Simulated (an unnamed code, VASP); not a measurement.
# SnTeSe in two plane-wave programs, part 2 of 2

One calculation is typed for both programs; each brings its own data sets. How far apart do they land? The cell is taken from a series of runs on this material, whose earlier steps may have relaxed, scaled, displaced or heated it; both programs get it as it stands.

VASP 6.6.1 and the unnamed code.

So far: The starting structure; VASP: zone-centre phonons, PBE.

**3. The unnamed code: zone-centre phonons, PBE**

Level of this step: the unnamed code beside VASP: Kohn-Sham DFT, plane waves, PBE (unnamed code).

The unnamed code runs on its PAW soft_1 files.

The same cell, functional, mesh and smearing now go to the unnamed code, which takes its cutoff from its data sets.

Input file input.yaml:

```yaml
crystal:
  lattice:
    - [4.0724645243, 0.0, 0.0]
    - [-2.0362322621, 3.526857734, 0.0]
    - [0.0, 0.0, 30.0]
  atoms:
    - { symbol: Sn, position: [0.0, 0.0, 0.3350168903] }
    - { symbol: Se, position: [0.3333333333, 0.6666666667, 0.3864219934] }
    - { symbol: Te, position: [0.6666666667, 0.3333333333, 0.2752277828] }
  periodic: [true, true, false]
kpoints:
  mp_grid: { grid: [12, 12, 1] }
hamiltonian:
  xc: pbe
  pseudopotentials: { kind: paw, paw: { folder: soft_1 } }
scf:
  occupations: { method: methfessel_paxton, width: 0.2 }
output:
  eigenvalues: true
phonons:
  method: dfpt
```

Command:

```bash
$ dft run input.yaml --threads 8 --pin off --max-ram 16384MiB --backend cpu --events-out ev --progress --plain --runs-dir out
```

Numbers of over 12 decimals in the logs are rounded to 6 here.

Output:

```text
Engine: dft, x86_64-unknown-linux-gnu
Pseudopotentials: kind: paw
Pseudopotential: Sn, paw, valence charge 14, recommended cutoff 420 eV (normal), soft_1/Sn.paw
Pseudopotential: Se, paw, valence charge 16, recommended cutoff 420 eV (normal), soft_1/Se.paw
Pseudopotential: Te, paw, valence charge 16, recommended cutoff 420 eV (normal), soft_1/Te.paw
Functional definition: PBE
  parameter kappa = 0.804
  parameter beta = 0.066725
  exchange = pbe_x(kappa = kappa, mu = beta*pi^2/3)
  correlation = pbe_c(beta = beta)
Crystal: 3 atoms, lattice volume = 430.890 Å³
Basis set: ecut = 420 eV, 8393 PW (Γ), exchange–correlation on 60×60×432 points (8 copies of the dense FFT grid, shifted against one another)
Bands: 28, of which v1, the nominal top of the filled ones, is band 23 counted from 1 (22 counted from 0)
Symmetry: 6 space group operations
k-points: 43 of 144 (irreducible under 2 space group operations, time reversal used)
Non-local potential: Sn, projectors of the file, l = 0: 2, l = 1: 2, l = 2: 2, l = 3: 1
Non-local potential: Se, projectors of the file, l = 0: 2, l = 1: 2, l = 2: 3, l = 3: 1
Non-local potential: Te, projectors of the file, l = 0: 2, l = 1: 2, l = 2: 2, l = 3: 1
PAW form: soft (Blöchl's): semilocal exchange-correlation on the pseudo side does not see the compensation charge
PAW one-centre angular grid: Sn, 590 points (default); XC on 64 Gauss nodes
PAW one-centre angular grid: Se, 590 points (default); XC on 64 Gauss nodes
PAW one-centre angular grid: Te, 590 points (default); XC on 64 Gauss nodes
Initial density: superposition of atomic densities (neutral atoms: chi_scale 0, normalization atom)
Initial wavefunctions: pseudopotential atomic-orbital guess
Functional: x = pbe(κ = 0.804, μ = 0.219515), c = pbe(β = 0.066725)
iter 1 solved again at ethr=2.05e-3 eV; its pass at ethr=3.10e-3 eV (dr2=9.45e-1 eV) is discarded
SCF iter   1: F=—  HF=-18474.143314 eV  |F-HF|=—  |Δ(HF+E_count)|=         —  Δρ=1.11e-2  dr2=9.55e-1  ethr=2.05e-3  ⟨swp⟩=1.2  Hψ=9451  notcnv=0
preconditioner: auto → LDOS  [metal: Δε(μ)=0.130 eV  Ē_g=8.900 eV  σ=0.200 eV  W_gap=0.44  n_scr=46 (ndim 8)  ℏωp=7.2 eV  f_vac=0.756  D(μ)=0.71/eV (n_scr^D=4)  β→1.0]
SCF iter   2: F=—  HF=-18474.181575 eV  |F-HF|=—  |Δ(HF+E_count)|=   3.83e-2  S|Δr|=    0.00e0  Δρ=8.83e-3  dr2=1.82e0  ethr=2.05e-3  ⟨swp⟩=4.2  Hψ=3067  notcnv=0  defer=9
SCF iter   3: F=—  HF=-18473.945336 eV  |F-HF|=—  |Δ(HF+E_count)|=   2.36e-1  S|Δr|=    0.00e0  Δρ=1.71e-3  dr2=8.26e-2  ethr=2.05e-3  ⟨swp⟩=3.4  Hψ=2168  notcnv=0  defer=14
SCF iter   4: F=—  HF=-18473.938452 eV  |F-HF|=—  |Δ(HF+E_count)|=   6.88e-3  S|Δr|=    0.00e0  Δρ=6.05e-4  dr2=2.72e-3  ethr=1.80e-4  ⟨swp⟩=2.5  Hψ=1843  notcnv=0  defer=14
SCF iter   5: F=—  HF=-18473.937900 eV  |F-HF|=—  |Δ(HF+E_count)|=   5.52e-4  S|Δr|=    0.00e0  Δρ=1.31e-4  dr2=8.64e-5  ethr=5.91e-6  ⟨swp⟩=3.0  Hψ=1974  notcnv=0  defer=14
SCF iter   6: F=—  HF=-18473.937983 eV  |F-HF|=—  |Δ(HF+E_count)|=   8.33e-5  S|Δr|=    0.00e0  Δρ=4.45e-5  dr2=2.10e-5  ethr=1.88e-7  ⟨swp⟩=3.7  Hψ=2609  notcnv=0  defer=14
SCF iter   7: F=—  HF=-18473.937987 eV  |F-HF|=—  |Δ(HF+E_count)|=   3.84e-6  S|Δr|=    0.00e0  Δρ=1.38e-5  dr2=7.36e-7  ethr=4.56e-8  ⟨swp⟩=3.0  Hψ=1988  notcnv=0  defer=14
SCF iter   8: F=—  HF=-18473.938038 eV  |F-HF|=—  |Δ(HF+E_count)|=   5.13e-5  S|Δr|=    0.00e0  Δρ=5.05e-6  dr2=1.71e-7  ethr=1.60e-9  ⟨swp⟩=3.0  Hψ=2331  notcnv=0  defer=14
SCF iter   9: F=—  HF=-18473.938038 eV  |F-HF|=—  |Δ(HF+E_count)|=   1.48e-8  S|Δr|=    0.00e0  Δρ=1.34e-6  dr2=6.53e-9  ethr=3.73e-10  ⟨swp⟩=3.0  Hψ=2199  notcnv=0  defer=14
SCF iter  10: F=—  HF=-18473.938039 eV  |F-HF|=—  |Δ(HF+E_count)|=   4.73e-8  S|Δr|=    0.00e0  Δρ=4.49e-7  dr2=1.35e-9  ethr=1.42e-11  ⟨swp⟩=3.0  Hψ=2533  notcnv=0  defer=14
SCF iter  11: F=—  HF=-18473.938039 eV  |F-HF|=—  |Δ(HF+E_count)|=   1.76e-9  S|Δr|=    0.00e0  Δρ=1.00e-7  dr2=3.87e-11  ethr=2.93e-12  ⟨swp⟩=2.9  Hψ=2315  notcnv=0  defer=14
SCF iter  12: F=-18473.938039 eV  HF=-18473.938039 eV  |F-HF|=3.86e-10  |Δ(HF+E_count)|=   1.28e-9  S|Δr|=    0.00e0  Δρ=3.19e-8  dr2=5.12e-12  ethr=1.00e-12  ⟨swp⟩=18.2  Hψ=8686  notcnv=0
SCF 1 converged in 12 iterations: F = -18473.938039 eV  dr2 = 5.12e-12
  greatest PAW one-centre occupation: 1.000 electrons in one spin orbital (limit 2), on the Se atom at site 1 (counted from 0), in its partial waves of l = 2
DFPT response loops at Γ: preconditioner auto → none (partly filled bands, converged f_vac=0.761); β = 0.50; Broyden in place of MSR1
SCF converged after 12 iterations
Stability not checked: this state was not tested for a lower state beside it, because cold or Methfessel-Paxton smearing, or corrected tetrahedra, fill the levels in a way that the test cannot read (fill_not_monotonic; see scf.lower_state_search)
Free energy (F): -18473.938039 eV
Harris-Foulkes:  -18473.938039 eV  (|F-HF|=3.86e-10)
Internal energy: -18473.937845 eV  (E = F + TS)
E sigma→0 (E₀):  -18473.937990 eV
Entropy (-TS):   -0.000194 eV (-0.065 meV/atom)
Fermi energy:    -5.401004 eV
Step filling:    the computed levels leave a gap of 0.0000 eV = 0.0 smearing widths at the electron count; against every level under it full and every level over it empty, smearing changes F+E_penalty+E_count by -1.385 meV and its σ→0 estimate by -1.337 meV
--- Per-component energies (eV) ---
  E_band       = -1376.207175
  E_kinetic    = 448.444022
  E_local      = -82837.080844  (includes V_loc(G=0)·N_el)
  E_nonlocal   = -143.423923
  E_hartree    = 41168.031835
  E_xc         = -331.194525
  E_vxc        = -269.619149  (∫ρ·V_xc dr)
  E_paw        = -11172.584761  (= ΣΔE_a)
  E_vpaw       = -910.590986  (= ΣTr[D̂ρ^β])
  E_aug_tail   = 0.000032  (compensation charges beyond the density's cutoff)
  E_ewald      = 34393.870319
  E_smearing   = -0.000194  (= −TS)
  E_closure    = 0.000000  (closes the sum)
  Σ components = -18473.938039   (vs F -18473.938039, Δ=0.00e0)
--- Band table (eV; the first three rows and the last of 43) ---
  k-point 0: bands = [... 19 lower, -6.5539, -6.5539, -5.4262, -5.4262, -4.8323, -2.8479, -1.8907, -1.8907, ... 1 higher]
  k-point 1: bands = [... 19 lower, -6.6973, -6.6881, -5.9150, -5.4483, -4.4456, -2.5091, -1.9094 (-1.9094°), -1.7448, ... 1 higher]
  k-point 2: bands = [... 19 lower, -6.9996, -6.8187, -6.5298, -5.5329, -4.1540, -2.4460, -1.3955 (-1.3955°), -1.2518, ... 1 higher]
  k-point 42: bands = [... 19 lower, -8.7787, -8.0015, -6.8209, -6.1489, -4.3603, -1.5628, -0.7395, -0.3836, ... 1 higher]
  ° read free of the cell's end (the report's vacuum.weakly_bound_levels)
--- Phonons (Γ-DFPT): 6 representative perturbations + reference, on 43 of 144 k-points (Σ response iterations 23) ---
  k mesh reduced under 2 symmetry operations, with k and −k counted as one. Each operation leaves every solved perturbation unchanged. A smaller set is not used because it would not reduce the number of displacements times k-points to solve
  ASR residual: 1.443e-4 → 0.000e0 eV/Å²; symmetrization residual: 2.581e-5 eV/Å²
  ASR residual per site (eV/Å²): 1.44e-4 6.12e-5 5.14e-5
  Γ frequencies (cm⁻¹): 0.00 0.00 0.00 76.51 76.51 108.14 108.14 130.89 202.67
  non-analytic LO–TO correction: not included (Born effective charges unavailable; polar crystals: no LO–TO splitting at Γ)
```

Elapsed: 43 s, on 8 threads of AMD EPYC 7B13 (Zen 3), shared host; peak memory 2.4 GiB.

In the SCF lines HF is the Harris–Foulkes energy and dr2 the Hartree energy of the density residual, in eV; the loop may stop once dr2 is under the threshold and the program's other checks hold. Hψ counts applications of the Hamiltonian.

**4. Comparison**

Known differences besides the potentials themselves: the unnamed code cuts the interaction across the vacuum, VASP repeats the sheet with a dipole correction (LDIPOL); the data sets hold 46 valence electrons in the unnamed code (on its PAW soft_1 files) and 26 in VASP; the cutoff is 420 eV in the unnamed code and 500 eV in VASP. Total energies have different zeros and are not compared.

Both answers:

| quantity | unnamed code | VASP | difference |
| --- | --- | --- | --- |
| frequency 1 of the sorted lists (cm⁻¹) | 0.0 | -42.4 | +42.4 |

That frequency is where the two lists differ most. Here are all the zone-centre modes by rising frequency (cm⁻¹; imaginary ones negative). Three are rigid translations and should lie at zero:

| program | modes |
| --- | --- |
| unnamed code | 0.0, 0.0, 0.0, 76.5, 76.5, 108.1, 108.1, 130.9, 202.7 |
| VASP | -42.4, -0.4, -0.4, 76.3, 76.3, 107.6, 107.6, 127.3, 197.2 |

Not compared: the zone-centre modes one by one (VASP has an acoustic mode far from zero). Where the cell holds vacuum, a pressure given here is an average over it and none of the material.

**5. Summary of results**

| Item | Value |
| --- | --- |
| difference in frequency 1 of the sorted lists (zone-centre phonons, PBE) | 42 cm⁻¹ |

What this shows: The difference in frequency 1 of the sorted lists is 42 cm⁻¹ (zone-centre phonons, PBE). The data sets hold unlike numbers of valence electrons (46 in the unnamed code and 26 in VASP), so part of the differences may come from the potentials. What causes the difference of the zone-centre phonons, PBE pair stays open here. How closely two codes agree says nothing of how well the functional describes the real material.

**Rerun: the dipole correction in a response run**

The run discussed here is shown in an earlier part, not in this one.

The input of VASP's phonon run of SnTeSe at PBE combines linear response (IBRION = 8) with the dipole correction (LDIPOL). VASP doesn't warn of that, but in this version the combination can spoil the modes that move atoms along the normal. The modes show it: a free slab can be moved in any direction at no cost, so three of them must be zero, yet only two lie within 10 cm⁻¹ of zero.

The rerun leaves the dipole correction out. Changes to INCAR:

```diff
-LDIPOL = .TRUE.
-IDIPOL = 3
-DIPOL = 0.5 0.5 0.332
-LVHAR = .TRUE.
-KPAR = 2
+KPAR = 8
```

KPAR shares the k points among the ranks. The runs side by side:

| run | LDIPOL |
| --- | --- |
| first run | on |
| rerun | off |
| finite displacements | on |

The modes in cm⁻¹, with imaginary ones negative and each column sorted, so that a row need not be the same vibration throughout:

| no. | first run | rerun | finite displacements | unnamed code, unchanged |
| --- | --- | --- | --- | --- |
| 1 | -42.4 | -0.4 | -0.1 | 0.0 |
| 2 | -0.4 | -0.4 | -0.1 | 0.0 |
| 3 | -0.4 | -0.1 | -0.1 | 0.0 |
| 4 | 76.3 | 76.3 | 76.4 | 76.5 |
| 5 | 76.3 | 76.3 | 76.4 | 76.5 |
| 6 | 107.6 | 107.6 | 108.2 | 108.1 |
| 7 | 107.6 | 107.6 | 108.2 | 108.1 |
| 8 | 127.3 | 131.0 | 131.1 | 130.9 |
| 9 | 197.2 | 203.0 | 203.3 | 202.7 |

Finite displacements (IBRION = 6) are an independent check, and do work with the dipole correction. Row by row, the rerun and that check differ by at most 0.6 cm⁻¹. The first run was on 2 MPI ranks of AMD EPYC 7R43 (Zen 3), shared host. The new runs used another build of VASP 6.6.1, on 8 MPI ranks of AMD EPYC (Zen 3) in a virtual machine, shared host.

Row by row, the first run and the rerun differ most at no. 1 (-42.4 against -0.4 cm⁻¹) and no. 9 (197.2 against 203.0 cm⁻¹). Row by row, the rerun and the unnamed code differ by at most 0.6 cm⁻¹. These values supersede the first ones. Other numbers and conclusions above still rest on the first settings, and may be off too.

[Lines on the potential files, build, host, timing and source positions are cut from VASP's logs without a mark.]

[Logs are printed without paths, hosts, clocks, repeated set-up lines and the standing remarks that a program may print on its own settings, such as how far it seeks lower states.]

[Hosts, paths, dates, database ids (printed as entryN), source tags and the programs' standing remarks are cut or masked in the printed files.]

[VASP runs that did not converge can be left out without a line of their own.]
